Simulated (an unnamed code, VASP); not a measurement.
## Te2Mo: VASP beside the unnamed code

One calculation is typed for both programs; each brings its own data sets. How far apart do they land? The cell is taken from a series of runs on this material, whose earlier steps may have relaxed, scaled, displaced or heated it; both programs get it as it stands.

Main program and level: unnamed code; plane waves, with VASP 6.6.1 beside it; PBEsol.

**1. The structure**

The cell holds 3 atoms: 1 Mo and 2 Te. Its edges and angles: a = 3.430 Å, b = 3.378 Å, c = 30.424 Å, α = 90.0°, β = 90.0°, γ = 120.5°. Vacuum lies along c.

**2. VASP: zone-centre phonons, PBEsol**

Second derivatives magnify differences that forces hide, and they need a tight electronic threshold.

Lines of VASP's logs that name or quote its potential files are left out.

INCAR

```
SYSTEM = Te2Mo
PREC = Accurate
ENCUT = 500
EDIFF = 1E-08
NELM = 120
ISMEAR = 1
SIGMA = 0.2
LREAL = .FALSE.
ALGO = Normal
GGA = PS
NBANDS = 19
LASPH = .TRUE.
LORBIT = 11
LWAVE = .FALSE.
LCHARG = .FALSE.
ISIF = 2
LDIPOL = .TRUE.
IDIPOL = 3
DIPOL = 0.5 0.5 0.329
LVHAR = .TRUE.
IBRION = 8
GGA_COMPAT = .FALSE.
NELMDL = -8
KPAR = 2
```

POSCAR

```
Te2Mo
1.0
    3.4296028271      0.0000000000      0.0000000000
   -1.7148014135      2.9107207097      0.0000000000
    0.0000000000      0.0000000000     30.4240000000
Mo Te
1 2
Direct
    0.0000000000      0.0000000000      0.3286878780
    0.3355030234      0.6710060468      0.3904758112
    0.6644969766      0.3289939532      0.2668999448
```

KPOINTS

```
Automatic mesh
0
Gamma
15 15 1
0 0 0
```

Potentials, in the order of the species: Mo_sv and Te (PBE family, release 64).

Run with:

```bash
mpirun -np 2 vasp_std
```

Numbers of over 12 decimals in the logs are rounded to 6 here.

Log:

```text
[banner, memory and clock lines left out]
running    2 mpi-ranks, on    1 nodes
 distrk:  each k-point on    1 cores,    2 groups
 distr:  one band on    1 cores,    1 groups

 POSCAR found type information on POSCAR MoTe
 POSCAR found :  2 types and       3 ions
|                                                                             |
|               ----> ADVICE to this user running VASP <----                  |
|                                                                             |
|     You enforced a specific xc type in the INCAR file but a different       |
|     [... a line on the potential file left out ...]
|     I HOPE YOU KNOW WHAT YOU ARE DOING!                                     |
|                                                                             |

 LDA part: xc-table for (Slater+PW92), standard interpolation
 POSCAR, INCAR and KPOINTS ok, starting setup
 FFT: planning ... GRIDC
 FFT: planning ... GRID_SOFT
 FFT: planning ... GRID
 WAVECAR not read
 entering main loop
       N       E                     dE             d eps       ncg     rms          rms(c)
DAV:   1     0.132266098374E+03    0.13227E+03   -0.12067E+04  3456   0.972E+02
DAV:   2    -0.949284853439E+01   -0.14176E+03   -0.13967E+03  3444   0.196E+02
DAV:   3    -0.196333219009E+02   -0.10140E+02   -0.10036E+02  3413   0.467E+01
DAV:   4    -0.198392162869E+02   -0.20589E+00   -0.20530E+00  3642   0.676E+00
DAV:   5    -0.198415144010E+02   -0.22981E-02   -0.22976E-02  3389   0.776E-01
DAV:   6    -0.198415741280E+02   -0.59727E-04   -0.59726E-04  3663   0.101E-01
DAV:   7    -0.198415749620E+02   -0.83400E-06   -0.83394E-06  3393   0.119E-02
DAV:   8    -0.198415749878E+02   -0.25821E-07   -0.25581E-07  3704   0.157E-03    0.168E+01
DAV:   9    -0.193436231601E+02    0.49795E+00   -0.35470E+00  2570   0.112E+01    0.622E+00
DAV:  10    -0.193860712346E+02   -0.42448E-01   -0.45389E+00  2616   0.934E+00    0.435E+00
DAV:  11    -0.190986440490E+02    0.28743E+00   -0.16559E+00  2547   0.619E+00    0.154E+00
DAV:  12    -0.191041393848E+02   -0.54953E-02   -0.94915E-02  2923   0.162E+00    0.980E-01
DAV:  13    -0.190959820172E+02    0.81574E-02   -0.54271E-02  2664   0.136E+00    0.205E-01
DAV:  14    -0.190958715591E+02    0.11046E-03   -0.17591E-03  2838   0.264E-01    0.118E-01
[...]
DAV:  25    -0.190966486603E+02   -0.26332E-05   -0.50613E-08  2635   0.578E-04    0.853E-04
DAV:  26    -0.190966501633E+02   -0.15030E-05   -0.17547E-08  2429   0.610E-04    0.434E-04
DAV:  27    -0.190966511244E+02   -0.96113E-06   -0.17004E-08  2540   0.605E-04    0.515E-04
DAV:  28    -0.190966513464E+02   -0.22201E-06    0.95774E-10  2187   0.171E-04    0.207E-04
DAV:  29    -0.190966514372E+02   -0.90806E-07    0.14266E-09  2036   0.157E-04    0.473E-05
DAV:  30    -0.190966514629E+02   -0.25619E-07    0.24541E-09  1907   0.648E-05    0.341E-05
DAV:  31    -0.190966514753E+02   -0.12393E-07    0.25865E-09  1777   0.272E-05    0.162E-05
DAV:  32    -0.190966514782E+02   -0.29568E-08    0.26453E-09  1629   0.177E-05
   1 F= -.19096651E+02 E0= -.19098753E+02  d E =0.630307E-02
 Linear response reoptimize wavefunctions to high precision
DAV:   1    -0.190966514792E+02   -0.10259E-08    0.26641E-09  1923   0.783E-06
DAV:   2    -0.190966514792E+02    0.36380E-10    0.26681E-09  1520   0.283E-06
DAV:   3    -0.190966514792E+02    0.72760E-11    0.26629E-09  1489   0.153E-06
 Linear response DOF=           6
 Linear response progress:
  Degree of freedom:   1/  6
       N       E                     dE             d eps       ncg     rms          rms(c)
RMM:   1    -0.778418245055E+00   -0.77842E+00    0.41616E+00  2605   0.211E+01
RMM:   2    -0.575989128204E+00    0.20243E+00   -0.30883E-01  3689   0.382E+00    0.113E-01
RMM:   3    -0.576688495472E+00   -0.69937E-03   -0.56164E-03  4807   0.509E-01    0.579E-02
RMM:   4    -0.576047996397E+00    0.64050E-03   -0.44969E-04  5368   0.134E-01    0.234E-02
[...]
first order change of Fermi-energy   0.54043E-03
 force on displaced ion       1 direction 1 :  -8.417   0.000   0.000
 Linear response progress:
  Degree of freedom:   2/  6
       N       E                     dE             d eps       ncg     rms          rms(c)
RMM:   1    -0.773932673884E+00   -0.77393E+00    0.42257E+00  2588   0.212E+01
RMM:   2    -0.572926116740E+00    0.20101E+00   -0.30875E-01  3658   0.382E+00    0.115E-01
RMM:   3    -0.573599093287E+00   -0.67298E-03   -0.56546E-03  4829   0.515E-01    0.586E-02
RMM:   4    -0.572931805714E+00    0.66729E-03   -0.49287E-04  5464   0.141E-01    0.243E-02
RMM:   5    -0.572747293886E+00    0.18451E-03   -0.77558E-05  5538   0.463E-02    0.561E-03
RMM:   6    -0.572777478453E+00   -0.30185E-04   -0.18768E-05  5338   0.167E-02    0.365E-03
RMM:   7    -0.572803663726E+00   -0.26185E-04   -0.85758E-06  5078   0.798E-03    0.165E-03
RMM:   8    -0.572823096349E+00   -0.19433E-04   -0.39245E-06  5138   0.405E-03    0.786E-04
RMM:   9    -0.572827715673E+00   -0.46193E-05   -0.15247E-06  5368   0.187E-03    0.228E-04
RMM:  10    -0.572825298697E+00    0.24170E-05   -0.16350E-06  5244   0.105E-03    0.113E-04
RMM:  11    -0.572826493507E+00   -0.11948E-05   -0.11080E-06  5347   0.557E-04    0.401E-05
RMM:  12    -0.572826764763E+00   -0.27126E-06   -0.77305E-07  5708   0.315E-04    0.187E-05
[...]
RMM:   6    -0.703120540818E+00   -0.56535E-04   -0.10262E-04  5203   0.475E-02    0.468E-02
RMM:   7    -0.703218441159E+00   -0.97900E-04   -0.54453E-05  4407   0.350E-02    0.147E-02
RMM:   8    -0.703394696848E+00   -0.17626E-03   -0.51469E-05  4825   0.235E-02    0.902E-03
RMM:   9    -0.703409789952E+00   -0.15093E-04   -0.19306E-06  5427   0.636E-03    0.902E-03
RMM:  10    -0.703558433715E+00   -0.14864E-03   -0.69870E-07  4196   0.977E-03    0.897E-03
RMM:  11    -0.703623730342E+00   -0.65297E-04   -0.18388E-06  4615   0.587E-03    0.623E-03
RMM:  12    -0.703644551841E+00   -0.20821E-04    0.18669E-06  5165   0.301E-03    0.354E-03
RMM:  13    -0.703678063421E+00   -0.33512E-04   -0.25027E-06  4669   0.420E-03    0.221E-03
RMM:  14    -0.703687919932E+00   -0.98565E-05    0.13839E-07  5193   0.238E-03    0.368E-03
[...]
RMM:  22    -0.703655988908E+00    0.46463E-06    0.76046E-08  4730   0.618E-05    0.235E-05
RMM:  23    -0.703656095594E+00   -0.10669E-06    0.31249E-08  4915   0.196E-05    0.160E-05
RMM:  24    -0.703656369398E+00   -0.27380E-06   -0.66193E-10  4663   0.178E-05    0.496E-06
RMM:  25    -0.703656498795E+00   -0.12940E-06   -0.36681E-09  4950   0.635E-06    0.480E-06
RMM:  26    -0.703656807725E+00   -0.30893E-06   -0.81061E-10  4463   0.648E-06    0.136E-06
RMM:  27    -0.703656878577E+00   -0.70852E-07    0.16340E-09  4515   0.378E-06    0.405E-06
RMM:  28    -0.703656896300E+00   -0.17723E-07    0.21447E-09  3788   0.320E-06    0.127E-06
RMM:  29    -0.703656895452E+00    0.84795E-09    0.34812E-09  3182   0.210E-06    0.183E-07
 first order change of Fermi-energy   0.11336E+00
 force on displaced ion       1 direction 3 :  -0.000  -0.195 -43.841
 Linear response progress:
  Degree of freedom:   4/  6
       N       E                     dE             d eps       ncg     rms          rms(c)
RMM:   1    -0.389389731219E-01   -0.38939E-01   -0.15406E-02 10590   0.916E-01
RMM:   2    -0.354859688221E-01    0.34530E-02   -0.39025E-03  7304   0.298E-01    0.685E-02
RMM:   3    -0.355465729730E-01   -0.60604E-04   -0.27844E-04  7357   0.728E-02    0.387E-02
RMM:   4    -0.355523057892E-01   -0.57328E-05   -0.21861E-05  7583   0.227E-02    0.238E-02
RMM:   5    -0.355622469585E-01   -0.99412E-05   -0.90819E-06  7200   0.154E-02    0.260E-03
RMM:   6    -0.355561705239E-01    0.60764E-05    0.13132E-07  7786   0.395E-03    0.850E-04
RMM:   7    -0.355536912840E-01    0.24792E-05    0.40799E-08  7501   0.111E-03    0.599E-04
RMM:   8    -0.355532079995E-01    0.48328E-06    0.14347E-08  7335   0.483E-04    0.454E-04
RMM:   9    -0.355529850324E-01    0.22297E-06   -0.30443E-09  7576   0.222E-04    0.918E-05
RMM:  10    -0.355529646648E-01    0.20368E-07   -0.83058E-09  8155   0.793E-05    0.377E-05
RMM:  11    -0.355529572299E-01    0.74349E-08   -0.57261E-10  7728   0.188E-05    0.191E-05
 first order change of Fermi-energy  -0.25119E-03
 force on displaced ion       2 direction 1 :  -5.064   0.002   0.002
 Linear response progress:
  Degree of freedom:   5/  6
       N       E                     dE             d eps       ncg     rms          rms(c)
RMM:   1    -0.383715784865E-01   -0.38372E-01   -0.17205E-02  6012   0.907E-01
RMM:   2    -0.348981042863E-01    0.34735E-02   -0.38835E-03  4109   0.294E-01    0.679E-02
RMM:   3    -0.349533447403E-01   -0.55240E-04   -0.27078E-04  4129   0.709E-02    0.381E-02
RMM:   4    -0.349579765818E-01   -0.46318E-05   -0.20269E-05  4267   0.225E-02    0.236E-02
RMM:   5    -0.349663049503E-01   -0.83284E-05   -0.51986E-06  3926   0.167E-02    0.736E-03
RMM:   6    -0.349645938435E-01    0.17111E-05   -0.28619E-06  3915   0.840E-03    0.182E-03
RMM:   7    -0.349593279863E-01    0.52659E-05   -0.32239E-07  4464   0.271E-03    0.610E-04
RMM:   8    -0.349579807740E-01    0.13472E-05   -0.34969E-08  4454   0.563E-04    0.452E-04
RMM:   9    -0.349577495906E-01    0.23118E-06   -0.16330E-09  4334   0.211E-04    0.248E-04
RMM:  10    -0.349576644350E-01    0.85156E-07    0.97925E-09  4261   0.120E-04    0.442E-05
RMM:  11    -0.349576182848E-01    0.46150E-07   -0.63447E-09  4588   0.368E-05    0.839E-06
RMM:  12    -0.349576187931E-01   -0.50833E-09   -0.21091E-09  4400   0.107E-05    0.401E-06
 first order change of Fermi-energy  -0.20782E-01
 force on displaced ion       2 direction 2 :  -0.000  -5.203  -0.107
 Linear response progress:
  Degree of freedom:   6/  6
       N       E                     dE             d eps       ncg     rms          rms(c)
RMM:   1    -0.133169405105E+00   -0.13317E+00   -0.49949E-02  6314   0.180E+00
RMM:   2    -0.906662570136E-01    0.42503E-01   -0.15150E-02  4252   0.616E-01    0.337E-01
RMM:   3    -0.868862731793E-01    0.37800E-02   -0.29671E-02  4400   0.525E-01    0.269E-01
RMM:   4    -0.823040353354E-01    0.45822E-02   -0.27665E-03  3737   0.208E-01    0.113E-01
RMM:   5    -0.823349550294E-01   -0.30920E-04   -0.24921E-04  3914   0.717E-02    0.779E-02
RMM:   6    -0.824834936121E-01   -0.14854E-03   -0.16156E-04  3849   0.676E-02    0.386E-02
RMM:   7    -0.825087989921E-01   -0.25305E-04   -0.42233E-05  3867   0.362E-02    0.150E-02
RMM:   8    -0.825860904845E-01   -0.77291E-04   -0.82336E-06  4410   0.114E-02    0.451E-03
RMM:   9    -0.826422345387E-01   -0.56144E-04   -0.18168E-06  4130   0.409E-03    0.177E-03
RMM:  10    -0.826635630027E-01   -0.21328E-04   -0.64521E-07  4020   0.234E-03    0.998E-04
RMM:  11    -0.827127005181E-01   -0.49138E-04   -0.11201E-06  4011   0.294E-03    0.919E-04
RMM:  12    -0.827161689526E-01   -0.34684E-05   -0.26214E-07  4276   0.127E-03    0.460E-04
RMM:  13    -0.827222463377E-01   -0.60774E-05   -0.23623E-07  4216   0.108E-03    0.203E-04
RMM:  14    -0.827230838810E-01   -0.83754E-06   -0.48182E-07  4721   0.780E-04    0.162E-04
RMM:  15    -0.827216645753E-01    0.14193E-05   -0.17870E-09  4420   0.558E-04    0.857E-05
RMM:  16    -0.827202124894E-01    0.14521E-05   -0.14130E-07  4417   0.254E-04    0.504E-05
RMM:  17    -0.827194740560E-01    0.73843E-06    0.35525E-08  4272   0.123E-04    0.259E-05
RMM:  18    -0.827185846480E-01    0.88941E-06    0.32831E-08  4615   0.112E-04    0.229E-05
RMM:  19    -0.827182988432E-01    0.28580E-06    0.85522E-09  4225   0.512E-05    0.104E-05
RMM:  20    -0.827183001790E-01   -0.13358E-08   -0.21170E-08  4206   0.143E-05    0.572E-06
 first order change of Fermi-energy  -0.20177E+00
 force on displaced ion       2 direction 3 :  -0.000  -0.111  -4.496
 Linear response finished
```

From OUTCAR (step 2):

```text
ion  position               nearest neighbor table
   1  0.000  0.000  0.329-   3 2.71   2 2.71   3 2.72   2 2.72   3 2.72   2 2.72
   2  0.336  0.671  0.390-   1 2.71   1 2.72   1 2.72
   3  0.664  0.329  0.267-   1 2.71   1 2.72   1 2.72

  LATTYP: Found a base centered orthorhombic cell.
 ALAT       =     3.4296028271
 B/A-ratio  =     1.6974097914
 C/A-ratio  =     8.8709980525

 Subroutine GETGRP returns: Found  4 space group operations
 (whereof  2 operations were pure point group operations)

The static configuration has the point symmetry C_1h.
 The point group associated with its full space group is C_2h.

 Found     64 irreducible k-points:

   k-points           NKPTS =     64   k-points in BZ     NKDIM =     64   number of bands    NBANDS=     19

   dimension x,y,z NGX =    28 NGY =   28 NGZ =  224
   dimension x,y,z NGXF=    56 NGYF=   56 NGZF=  448

   ENCUT  =  500.0 eV  36.75 Ry    6.06 a.u.   6.25  6.16 55.47*2*pi/ulx,y,z

   NELECT =      26.0000    total number of electrons

 k-points in reciprocal lattice and weights: Automatic mesh
   0.00000000  0.00000000  0.00000000       0.004
   0.06666667  0.00000000  0.00000000       0.018
   0.13333333  0.00000000  0.00000000       0.018
   0.20000000  0.00000000  0.00000000       0.018
   0.26666667  0.00000000  0.00000000       0.018
   0.33333333  0.00000000  0.00000000       0.018
   0.40000000  0.00000000  0.00000000       0.018
   0.46666667 -0.00000000  0.00000000       0.018
   0.00000000  0.06666667  0.00000000       0.009
[...]
0.00000000  0.46666667  0.00000000       0.009
   0.06666667  0.46666667  0.00000000       0.009

 dipolmoment           0.000000      0.000000      0.000000 electrons x Angstroem

 average (electrostatic) potential at core
       1 -82.8174       2 -95.6800       3 -95.6800

  Total        0.0517909      1.4255852      0.0968886      0.0000000     -0.0018611     -0.0000000
  in kB        0.2732142      7.5204372      0.5111197      0.0000000     -0.0098179     -0.0000000
  external PRESSURE =       2.7682570 kB  Pullay stress =       0.0000000 kB

  energy-cutoff  :      500.00
  volume of cell :      303.71
      direct lattice vectors                 reciprocal lattice vectors
     3.429602827  0.000000000  0.000000000     0.291578953  0.171778762  0.000000000
    -1.714801414  2.910720710  0.000000000     0.000000000  0.343557524  0.000000000
     0.000000000  0.000000000 30.424000000     0.000000000  0.000000000  0.032868788

 POSITION                                       TOTAL-FORCE (eV/Angst)
 -----------------------------------------------------------------------------------
      0.00000      0.00000     10.00000         0.000000      0.000000     -0.000000
      0.00000      1.95311     11.87984        -0.000000     -0.000545      0.028006
      1.71480      0.95761      8.12016         0.000000      0.000545     -0.028006
 -----------------------------------------------------------------------------------
    total drift:                               -0.000000      0.000001      0.000052

 Eigenvectors and eigenvalues of the dynamical matrix
 ----------------------------------------------------

   1 f  =   10.865091 THz    68.267380 2PiTHz  362.420425 cm-1    44.934386 meV
             X         Y         Z           dx          dy          dz
      0.000000  0.000000 10.000000    -0.000000   -0.006404   -0.975524
      0.000000  1.953111 11.879836     0.000000    0.002693    0.155397
      1.714801  0.957610  8.120164     0.000000    0.002693    0.155397

   2 f  =    5.553243 THz    34.892057 2PiTHz  185.236258 cm-1    22.966359 meV
             X         Y         Z           dx          dy          dz
      0.000000  0.000000 10.000000     0.000000    0.852318   -0.008390
      0.000000  1.953111 11.879836    -0.000000   -0.369778   -0.002365
      1.714801  0.957610  8.120164    -0.000000   -0.369778   -0.002365

   3 f  =    5.431333 THz    34.126069 2PiTHz  181.169755 cm-1    22.462177 meV
             X         Y         Z           dx          dy          dz
      0.000000  0.000000 10.000000    -0.852578    0.000000   -0.000000
      0.000000  1.953111 11.879836     0.369534   -0.000000   -0.000000
      1.714801  0.957610  8.120164     0.369534   -0.000000   -0.000000

   4 f  =    4.957144 THz    31.146653 2PiTHz  165.352521 cm-1    20.501090 meV
             X         Y         Z           dx          dy          dz
      0.000000  0.000000 10.000000    -0.000000    0.000000   -0.000000
      0.000000  1.953111 11.879836     0.000000    0.012587    0.706995
      1.714801  0.957610  8.120164    -0.000000   -0.012587   -0.706995

   5 f  =    3.389783 THz    21.298633 2PiTHz  113.070980 cm-1    14.019008 meV
             X         Y         Z           dx          dy          dz
      0.000000  0.000000 10.000000     0.000000   -0.000000    0.000000
      0.000000  1.953111 11.879836    -0.000000   -0.706995    0.012587
      1.714801  0.957610  8.120164     0.000000    0.706995   -0.012587

   6 f  =    3.367912 THz    21.161216 2PiTHz  112.341454 cm-1    13.928559 meV
             X         Y         Z           dx          dy          dz
      0.000000  0.000000 10.000000    -0.000000    0.000000   -0.000000
      0.000000  1.953111 11.879836    -0.707107    0.000000   -0.000000
      1.714801  0.957610  8.120164     0.707107   -0.000000    0.000000

   7 f/i=    0.000697 THz     0.004377 2PiTHz    0.023234 cm-1     0.002881 meV
             X         Y         Z           dx          dy          dz
      0.000000  0.000000 10.000000     0.522599   -0.000000    0.000000
      0.000000  1.953111 11.879836     0.602864   -0.000000    0.000000
      1.714801  0.957610  8.120164     0.602864   -0.000000    0.000000

   8 f/i=    0.001668 THz     0.010482 2PiTHz    0.055645 cm-1     0.006899 meV
             X         Y         Z           dx          dy          dz
      0.000000  0.000000 10.000000    -0.000000   -0.522965    0.000166
      0.000000  1.953111 11.879836    -0.000000   -0.602705    0.000191
      1.714801  0.957610  8.120164    -0.000000   -0.602705    0.000191

   9 f/i=    3.702939 THz    23.266253 2PiTHz  123.516757 cm-1    15.314119 meV
             X         Y         Z           dx          dy          dz
      0.000000  0.000000 10.000000     0.000000    0.004510    0.219731
      0.000000  1.953111 11.879836    -0.000000   -0.001707    0.689816
      1.714801  0.957610  8.120164    -0.000000   -0.001707    0.689816

 ELASTIC MODULI CONTR FROM IONIC RELAXATION (kBar)
 Direction    XX          YY          ZZ          XY          YZ          ZX
 --------------------------------------------------------------------------------
 XX        -105.0090    -55.9519   -200.6454     -0.0000     67.6546      0.0000
 YY         -55.9519    -99.4098   -192.5340     -0.0000    -73.0939     -0.0000
 ZZ        -200.6454   -192.5340   -488.7245     -0.0000     -5.0058     -0.0000
 XY          -0.0000     -0.0000     -0.0000    -22.2170     -0.0000     63.3378
 YZ          67.6546    -73.0939     -5.0058     -0.0000   -214.7452     -0.0000
 ZX           0.0000     -0.0000     -0.0000     63.3378     -0.0000   -180.5681
 --------------------------------------------------------------------------------

 vacuum level on the upper side and lower side of the slab         3.154         3.154
```

This run has no spin polarisation, so a moment on Mo, if there is one, isn't seen. Energies printed during the response cycles are not total energies of the cell. The PAW data sets were made with PBE, which is usual practice but a small mismatch for other functionals.

**A fault in the set-up: the dipole correction in a response run**

The input of VASP's phonon run in step 2 combines linear response (IBRION = 8) with the dipole correction (LDIPOL). VASP doesn't warn of that, but in this version the combination can spoil the modes that move atoms along the normal. The modes show it: a free slab can be moved in any direction at no cost, so three of them must be zero, yet only two lie within 10 cm⁻¹ of zero.

The rerun leaves the dipole correction out. Changes to INCAR:

```diff
-LDIPOL = .TRUE.
-IDIPOL = 3
-DIPOL = 0.5 0.5 0.329
-LVHAR = .TRUE.
-KPAR = 2
+KPAR = 16
```

KPAR shares the k points among the ranks. The runs of the test:

| run | LDIPOL |
| --- | --- |
| first run | on |
| rerun | off |
| finite displacements | on |

The modes in cm⁻¹, with imaginary ones negative and each column sorted, so that a row need not be the same vibration throughout:

| no. | first run | rerun | finite displacements |
| --- | --- | --- | --- |
| 1 | -123.5 | -0.1 | 0.0 |
| 2 | -0.1 | 0.0 | 0.0 |
| 3 | 0.0 | 0.0 | 0.0 |
| 4 | 112.3 | 112.3 | 112.2 |
| 5 | 113.1 | 113.1 | 113.1 |
| 6 | 165.4 | 165.3 | 165.3 |
| 7 | 181.2 | 181.2 | 181.1 |
| 8 | 185.2 | 185.2 | 185.3 |
| 9 | 362.4 | 250.6 | 248.9 |

Finite displacements (IBRION = 6) are an independent check, and do work with the dipole correction. Row by row, the rerun and that check differ by at most 1.8 cm⁻¹. Differences are taken before rounding. The first run was on 2 MPI ranks of AMD EPYC 7R43 (Zen 3), shared host. The new runs used another build of VASP 6.6.1, on 16 MPI ranks of AMD EPYC (Zen 4) in a virtual machine, shared host.

Row by row, the first run and the rerun differ most at no. 1 (-123.5 against -0.1 cm⁻¹) and no. 9 (362.4 against 250.6 cm⁻¹). The new values replace the first ones. The other numbers above are still those of the first settings.

[end of part 1 of 2]

[Lines on the potential files, build, host, timing and source positions are cut from VASP's logs without a mark.]

[Logs are printed without paths, hosts, clocks, repeated set-up lines and the standing remarks that a program may print on its own settings, such as how far it seeks lower states.]

[Hosts, paths, dates, database ids (printed as entryN), source tags and the programs' standing remarks are cut or masked in the printed files.]

[VASP runs that did not converge can be left out without a line of their own.]
